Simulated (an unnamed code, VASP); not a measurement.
# MoS2 in two plane-wave programs, part 2 of 2

One calculation is typed for both programs; each brings its own data sets. How far apart do they land? The cell is taken from a series of runs on this material, whose earlier steps may have relaxed, scaled, displaced or heated it; both programs get it as it stands.

VASP 6.6.1 and the unnamed code.

So far: Set-up; VASP: G0W0 gap, PBE.

**3. The unnamed code: G0W0 gap, PBE**

Level of this step: the unnamed code beside VASP: G0W0 on Kohn-Sham DFT, plane waves, PBE (unnamed code).

The unnamed code runs on its default PAW (the set named soft_2) files.

The same cell, functional and mesh now go to the unnamed code, which takes its cutoff from its data sets.

The input, input.yaml:

```yaml
crystal:
  lattice:
    - [3.184845, 0.0, 0.0]
    - [-1.5924225, 2.7581566771, 0.0]
    - [0.0, 0.0, 12.324]
  atoms:
    - { symbol: Mo, position: [0.3333333333, 0.6666666667, 0.25] }
    - { symbol: Mo, position: [0.6666666667, 0.3333333333, 0.75] }
    - { symbol: S, position: [0.3333333333, 0.6666666667, 0.6236850082] }
    - { symbol: S, position: [0.6666666667, 0.3333333333, 0.1236850082] }
    - { symbol: S, position: [0.3333333333, 0.6666666667, 0.8763149918] }
    - { symbol: S, position: [0.6666666667, 0.3333333333, 0.3763149918] }
kpoints:
  mp_grid: { grid: [6, 6, 2] }
hamiltonian:
  xc: pbe
scf:
  occupations: { method: fixed }
gw:
  n_empty_bands: 403
  ecut_chi: 140
  qp_bands: [v2, c2]
  qp_kpoints: band_edges
  screening: { model: contour_deformation }
```

Run with:

```sh
> dft run input.yaml --threads 3 --pin off --max-ram 92160MiB --backend cuda --events-out ev --progress --plain --runs-dir out --devices 1 --max-vram 13GiB
```

Numbers of over 12 decimals in the logs are rounded to 6 here.

The log of the run:

```text
GPUs: using 1 of 1 available (devices: 1).
Engine: dft, x86_64-unknown-linux-gnu
Pseudopotentials: kind: paw
Pseudopotential: Mo, paw, valence charge 14, recommended cutoff 420 eV (normal), Mo.paw
Pseudopotential: S, paw, valence charge 6, recommended cutoff 420 eV (normal), S.paw
Functional definition: PBE
  parameter kappa = 0.804
  parameter beta = 0.066725
  exchange = pbe_x(kappa = kappa, mu = beta*pi^2/3)
  correlation = pbe_c(beta = beta)
device memory: the entry about to start is reckoned to put 1.1 GiB on a device that reports 30.9 GiB free (of which the cap on the GPU budget leaves the run 13.0 GiB)
GPU FFT provider: cuFFT
GPU libraries: cuBLAS 13.8.2, cuFFT 12.4.0, cuSOLVER 12.3.4
Crystal: 6 atoms, lattice volume = 108.258 Å³
Basis set: ecut = 420 eV, 2129 PW (Γ)
Bands: 32, of which v1, the nominal top of the filled ones, is band 26 counted from 1 (25 counted from 0)
Symmetry: 24 space group operations
Space group: P63/mmc (ITA 194), of the structure as read, at distance tolerance 4.8e-5 Å
k-points: 14 of 72
Non-local potential: Mo, projectors of the file, l = 0: 3, l = 1: 2, l = 2: 2, l = 3: 1
Non-local potential: S, projectors of the file, l = 0: 2, l = 1: 2, l = 2: 2
PAW form: soft (Blöchl's): semilocal exchange-correlation on the pseudo side does not see the compensation charge
PAW one-centre angular grid: Mo, 590 points (default); XC on 64 Gauss nodes
PAW one-centre angular grid: S, 110 points (default); XC on 64 Gauss nodes
Initial density: superposition of atomic densities (neutral atoms: chi_scale 0, normalization atom), corrected by the library's trained network
Initial wavefunctions: pseudopotential atomic-orbital guess
GPU buffer pool allocated for 51840 grid points (all kernels)
GPU transforms: local potential and band sums: pruned to the plane-wave sphere, on 24×24×90
Functional: x = pbe(κ = 0.804, μ = 0.219515), c = pbe(β = 0.066725)
SCF iter   1: F=—  HF=-13525.536056 eV  |F-HF|=—  |Δ(HF+E_count)|=         —  Δρ=5.40e-3  dr2=7.22e-3  ethr=1.77e-3  ⟨swp⟩=5.0  Hψ=1664  notcnv=0  defer=42
preconditioner: auto → Resta (q_TF=auto, 2.414 Å⁻¹)  ε∞=8.7  [insulator: Δε(μ)=0.886 eV  Ē_g=7.722 eV  n_scr=26 (ndim 8)  ℏωp=21.4 eV  f_vac=0.017  ε∞_Penn≈8.7]
SCF iter   2: F=—  HF=-13525.545224 eV  |F-HF|=—  |Δ(HF+E_count)|=   9.17e-3  Δρ=3.09e-3  dr2=2.32e-3  ethr=1.39e-5  ⟨swp⟩=2.0  Hψ=842  notcnv=0  defer=54
SCF iter   3: F=—  HF=-13525.549951 eV  |F-HF|=—  |Δ(HF+E_count)|=   4.73e-3  Δρ=3.42e-4  dr2=3.18e-4  ethr=4.45e-6  ⟨swp⟩=2.0  Hψ=700  notcnv=0  defer=54
SCF iter   4: F=—  HF=-13525.549924 eV  |F-HF|=—  |Δ(HF+E_count)|=   2.75e-5  Δρ=1.08e-4  dr2=8.80e-6  ethr=6.12e-7  ⟨swp⟩=2.0  Hψ=549  notcnv=0  defer=26
SCF iter   5: F=—  HF=-13525.549933 eV  |F-HF|=—  |Δ(HF+E_count)|=   8.71e-6  Δρ=5.01e-5  dr2=2.83e-6  ethr=1.69e-8  ⟨swp⟩=2.1  Hψ=632  notcnv=0  defer=2
SCF iter   6: F=-13525.549935 eV  HF=-13525.549935 eV  |F-HF|=7.92e-9  |Δ(HF+E_count)|=   1.92e-6  Δρ=8.46e-6  dr2=9.19e-8  ethr=1.92e-10  ⟨swp⟩=4.9  Hψ=1721  notcnv=0
SCF 1 converged in 6 iterations: F = -13525.549935 eV  dr2 = 9.19e-8
  greatest PAW one-centre occupation: 0.998 electrons in one spin orbital (limit 2), on the Mo atom at site 1 (counted from 0), in its partial waves of l = 0
device memory: the entry about to start is reckoned to put 1.2 GiB (of the 1.3 GiB reckoned in all, the device holds 0.1 GiB already) on a device that reports 41.8 GiB free (of which the cap on the GPU budget leaves the run 12.9 GiB)
NSCF: frozen V_eff on 14 k-points, pencils in batches of 32, up to order 128
the band table was solved once the SCF had ended and its energy, with any forces and stress, was formed, with the checks that follow a solve (1759 applications of the Hamiltonian). They found nothing against the state; the energy, forces and stress were not computed again (output.eigenvalues in the input reference)
device memory: the entry about to start is reckoned to put 4.7 GiB on a device that reports 41.9 GiB free (of which the cap on the GPU budget leaves the run 13.0 GiB)
NSCF: frozen V_eff on 14 k-points
G₀W₀ screening: q 1/14
[... further progress lines ...]
SCF converged after 6 iterations
Free energy (F): -13525.549935 eV
Harris-Foulkes:  -13525.549935 eV  (|F-HF|=7.92e-9)
Internal energy: -13525.549935 eV  (E = F + TS)
E sigma→0 (E₀):  -13525.549935 eV
Fermi energy:    10.779667 eV
--- Per-component energies (eV) ---
  E_band       = -320.455951
  E_kinetic    = 1311.339033
  E_local      = -3947.687237  (includes V_loc(G=0)·N_el)
  E_nonlocal   = 398.344642
  E_hartree    = 1516.988228
  E_xc         = -756.825446
  E_vxc        = -809.778518  (∫ρ·V_xc dr)
  E_paw        = -8803.023722  (= ΣΔE_a)
  E_vpaw       = -306.639778  (= ΣTr[D̂ρ^β])
  E_aug_tail   = 0.000081  (compensation charges beyond the density's cutoff)
  E_ewald      = -3244.685514
  E_smearing   = -0.000000  (= −TS)
  E_closure    = -0.000000  (closes the sum)
  Σ components = -13525.549935   (vs F -13525.549935, Δ=0.00e0)
--- Band table (eV; the first three rows and the last of 14) ---
  k-point 0: bands = [... 22 lower, 8.5595, 9.5935, 9.6711, 10.7797, 12.8026, 12.8026, 12.8287, 12.8287, ... 2 higher]
  k-point 1: bands = [... 22 lower, 8.5367, 8.5367, 10.5199, 10.5199, 12.8082, 12.8082, 12.8082, 12.8082, ... 2 higher]
  k-point 2: bands = [... 22 lower, 8.6875, 9.5975, 9.6093, 9.9955, 12.2419, 12.5731, 12.5825, 12.7965, ... 2 higher]
  k-point 13: bands = [... 22 lower, 7.9155, 7.9155, 10.0332, 10.0332, 11.7138, 11.7138, 13.0845, 13.0845, ... 2 higher]
--- G₀W₀: contour deformation, 7 samples at zero and on the imaginary axis and 1 off it, 72 q-points, 403 empty bands' worth ---
  eigenvalues of the whole cell's RPA ε∞ on this k-mesh (on a slab, of 1 + 4πα/V) = 6.0964, 15.1899, 15.1899; static W/v taken at q = 0 is 0.068612
  bands read: the sum over 429 bands ends inside a degenerate multiplet in 8 slots, whose members it reads at an even weight; the widest, k=1: bands 429 to 430 (counted from 1) at 1/2 each
  gw.qp_kpoints: band_edges: 12 of 14 stored k-points solved, in 1 pass; an edge of the gap read off the rows below is read off those points alone
    valence top: of the k-points left out ik 7 came nearest to being solved in a further pass, in band 25 (counted from 1, as in the quasiparticle table): it holds the edge there only if its correction is more favourable than any solved in that band by at least 1.305 eV; those differ by 0.259 eV
    conduction bottom: of the k-points left out ik 5 came nearest to being solved in a further pass, in band 27 (counted from 1, as in the quasiparticle table): it holds the edge there only if its correction is more favourable than any solved in that band by at least 0.600 eV; those differ by 0.246 eV
    ik  band        ε_KS         Σx   Σc(E_QP)       V_xc       Z   E_QP_lin       E_QP  E_QP is
     0    25      9.6711   -18.6924     0.9805   -17.6215  0.7281     9.5806     9.5808  root
     0    26     10.7797   -19.7279     0.4759   -19.1945  0.7348    10.7221    10.7221  root
     0    27     12.8026   -13.7689    -4.3527   -18.4936  0.7378    13.1774    13.1746  root
     0    28     12.8026   -13.7689    -4.3527   -18.4936  0.7378    13.1774    13.1746  root
     1    25     10.5199   -19.4234     0.7354   -18.5797  0.7365    10.4115    10.4117  root
     1    26     10.5199   -19.4234     0.7354   -18.5797  0.7365    10.4115    10.4117  root
     1    27     12.8082   -13.7140    -4.3501   -18.4298  0.7377    13.1767    13.1739  root
     1    28     12.8082   -13.7140    -4.3501   -18.4298  0.7377    13.1767    13.1739  root
     2    25      9.6093   -19.1925     1.0553   -18.0648  0.7274     9.5368     9.5370  root
     2    26      9.9955   -19.3777     0.8706   -18.4219  0.7333     9.9102     9.9104  root
     2    27     12.2419   -13.5593    -4.1402   -17.9849  0.7368    12.5289    12.5274  root
     2    28     12.5731   -13.9203    -4.5201   -18.8525  0.7443    12.9885    12.9852  root
     3    25      9.9489   -19.3723     0.9989   -18.2612  0.7336     9.8364     9.8367  root
     3    26      9.9489   -19.3723     0.9989   -18.2612  0.7336     9.8364     9.8367  root
     3    27     12.4325   -13.8500    -4.2901   -18.4727  0.7365    12.7675    12.7652  root
     3    28     12.4325   -13.8500    -4.2901   -18.4727  0.7365    12.7675    12.7652  root
     4    25      8.9703   -18.5315     1.3176   -17.0859  0.7255     8.8419     8.8423  root
     4    26      9.2191   -19.0209     1.2437   -17.6721  0.7278     9.1138     9.1141  root
     4    27     12.1429   -14.2722    -4.3550   -18.9943  0.7315    12.5126    12.5099  root
     4    28     12.1997   -15.2978    -4.3652   -20.0919  0.7273    12.6325    12.6286  root
     6    25      9.3496   -17.6494     1.3127   -16.0694  0.7429     9.0809     9.0823  root
     6    26      9.4836   -18.3531     1.1950   -16.9723  0.7385     9.2971     9.2977  root
     6    27     12.2780   -16.5837    -4.7198   -21.8349  0.7188    12.8160    12.8093  root
     6    28     12.3239   -16.5536    -4.7471   -21.8275  0.7179    12.8574    12.8507  root
[...]
12    25      9.9651   -19.1257     0.4614   -18.6470  0.7361     9.9477     9.9477  root
    12    26     10.1177   -19.5179     0.3989   -19.1220  0.7358    10.1207    10.1207  root
    12    27     11.7129   -16.1153    -3.9499   -20.4949  0.7301    12.1458    12.1427  root
    12    28     11.7129   -16.1153    -3.9499   -20.4949  0.7301    12.1458    12.1427  root
    13    25     10.0332   -19.2784     0.4274   -18.8430  0.7360    10.0251    10.0251  root
    13    26     10.0332   -19.2784     0.4274   -18.8430  0.7360    10.0251    10.0251  root
    13    27     11.7138   -16.1107    -3.9495   -20.4894  0.7301    12.1462    12.1430  root
    13    28     11.7138   -16.1107    -3.9495   -20.4894  0.7301    12.1462    12.1430  root
```

Wall time 72 s (1 × NVIDIA H100 80GB HBM3 (shared by up to 6 runs) with 3 threads of AMD EPYC 7R13 (Zen 3), shared host); peak memory 1.7 GiB.

Reading the cycles: dr2 is the Hartree energy of the density residual (eV), the measure of convergence; HF is the Harris–Foulkes estimate of the energy, which meets the free energy F at convergence.

**4. Comparison**

Known differences besides the potentials themselves: fixed occupations in the unnamed code, narrow Gaussian smearing in VASP; the cutoff is 420 eV in the unnamed code and 370 eV in VASP; the unnamed code integrates over frequency by contour deformation, VASP on a grid of NOMEGA points; the unnamed code's G0W0 levels solve the quasiparticle equation, VASP's are linearised. Total energies have different zeros and are not compared.

The two programs side by side:

```csv
quantity,unnamed code,VASP,difference
G0W0 gap on the mesh (eV),1.23,1.31,-0.08
Kohn-Sham gap under it (eV),0.88,0.88,0.00
```

VASP's log warns that its frequency grid doesn't suit quasiparticle energies on this mesh.

**5. What came out**

| Quantity | Value |
| --- | --- |
| difference in G0W0 gap on the mesh (G0W0 gap, PBE) | -0.078 eV |

What this shows: The difference in G0W0 gap on the mesh is -0.078 eV (G0W0 gap, PBE). Such differences can come from data sets, numerical settings and the points named under the comparisons, not from the functional's error against experiment.

**Rerun on a finer frequency grid**

The run discussed here is from an earlier part, so its input isn't shown above.

The log of VASP's G0W0 run holds a warning that should have been acted on:

```text
 -----------------------------------------------------------------------------
|                                                                             |
|           W    W    AA    RRRRR   N    N  II  N    N   GGGG   !!!           |
|           W    W   A  A   R    R  NN   N  II  NN   N  G    G  !!!           |
|           W    W  A    A  R    R  N N  N  II  N N  N  G       !!!           |
|           W WW W  AAAAAA  RRRRR   N  N N  II  N  N N  G  GGG   !            |
|           WW  WW  A    A  R   R   N   NN  II  N   NN  G    G                |
|           W    W  A    A  R    R  N    N  II  N    N   GGGG   !!!           |
|                                                                             |
|     Automatic setting of frequency mesh for GW failed. Frequency mesh       |
|     properly not suitable for determining QP energies. Consider             |
|     increasing number of kpoints.                                           |
|                                                                             |
 -----------------------------------------------------------------------------
```

With NOMEGA = 64 and the range left to VASP, the grid reaches 382 eV, and near 10 eV its points lie 0.59 eV apart. Its first step, 0.69 eV, is too large beside a starting gap of 0.88 eV. The warning suggests more k points, but the grid itself can be refined on the same mesh. Unless CSHIFT is set, fewer frequencies also mean a wider broadening of the response, and a wide broadening shifts the quasiparticle levels.

The rerun takes more frequencies, sets the end of the grid's dense part (OMEGAMAX), and fixes CSHIFT so that grid and broadening can be tested one at a time. After a fresh ground state and empty bands, the GW step runs with these changes:

```diff
-NOMEGA = 64
+NOMEGA = 384
+MAXMEM = 1400
+OMEGAMAX = 30
+CSHIFT = 0.2
```

MAXMEM only caps each rank's memory. Started by `mpirun -np 16 vasp_std`, it gives these band edges in OUTCAR:

```text
 k-point   1 :       0.0000    0.0000    0.0000
  band No.  KS-energies  QP-energies   sigma(KS)   V_xc(KS)     V^pw_x(r,r')   Z            occupation Imag(sigma)
    ...
     26       7.3814       7.3315     -16.3549     -16.2872     -16.8125       0.7369       2.0000       0.0164
    ...
 k-point   5 :       0.1667    0.1667    0.0000
  band No.  KS-energies  QP-energies   sigma(KS)   V_xc(KS)     V^pw_x(r,r')   Z            occupation Imag(sigma)
    ...
     27       8.2632       8.5612     -14.6307     -15.0306     -10.8098       0.7453       0.0000      -0.0379
```

One finer run alone wouldn't show convergence, so it is part of a series:

| run | NOMEGA | OMEGAMAX (eV) | CSHIFT (eV) | spacing near 10 eV (eV) | grid warning | gap (eV) |
| --- | --- | --- | --- | --- | --- | --- |
| first run | 64 | default | default | 0.59 | yes | 1.310 |
| the same again | 64 | default | default | 0.59 | yes | 1.310 |
| test | 192 | 30 | 0.4 | 0.31 | no | 1.242 |
| test | 192 | 30 | 0.2 | 0.31 | no | 1.230 |
| rerun | 384 | 30 | 0.2 | 0.15 | no | 1.230 |

Doubling the grid from 192 to 384 points moves the gap by under 1 meV, and the warning is gone. Halving the broadening from 0.4 to 0.2 eV moves it by 12 meV. That leaves about 0.02 eV of doubt from the frequency integration. The first run was on 8 MPI ranks of AMD EPYC 9R45 (Zen 5), shared host. The new runs used another build of VASP 6.6.1, on 16 MPI ranks of AMD EPYC (Zen 3) in a virtual machine, shared host.

The quasiparticle gap on this mesh is 1.23 eV, not 1.31 eV: the first grid put it 0.08 eV (7 %) too high. The GW correction to the starting gap is +0.35 eV in place of +0.43 eV. Anything else that rests on VASP's first quasiparticle levels still carries the first grid's error. Convergence in the bands, the response cutoff and the k mesh is a separate matter, which this test doesn't settle.

Beside the unnamed code, whose run is unchanged:

| quantity (eV) | unnamed code | VASP, first | VASP, rerun | difference, first | difference, rerun |
| --- | --- | --- | --- | --- | --- |
| G0W0 gap | 1.23 | 1.31 | 1.23 | -0.08 | 0.00 |

The two programs' G0W0 gaps were 0.08 eV apart, and now agree to 0.01 eV. Most of the first difference came from VASP's frequency grid.

[Lines on the potential files, build, host, timing and source positions are cut from VASP's logs without a mark.]

[Logs are printed without paths, hosts, clocks, repeated set-up lines and the standing remarks that a program may print on its own settings, such as how far it seeks lower states.]

[Hosts, paths, dates, database ids (printed as entryN), source tags and the programs' standing remarks are cut or masked in the printed files.]

[VASP runs that did not converge can be left out without a line of their own.]
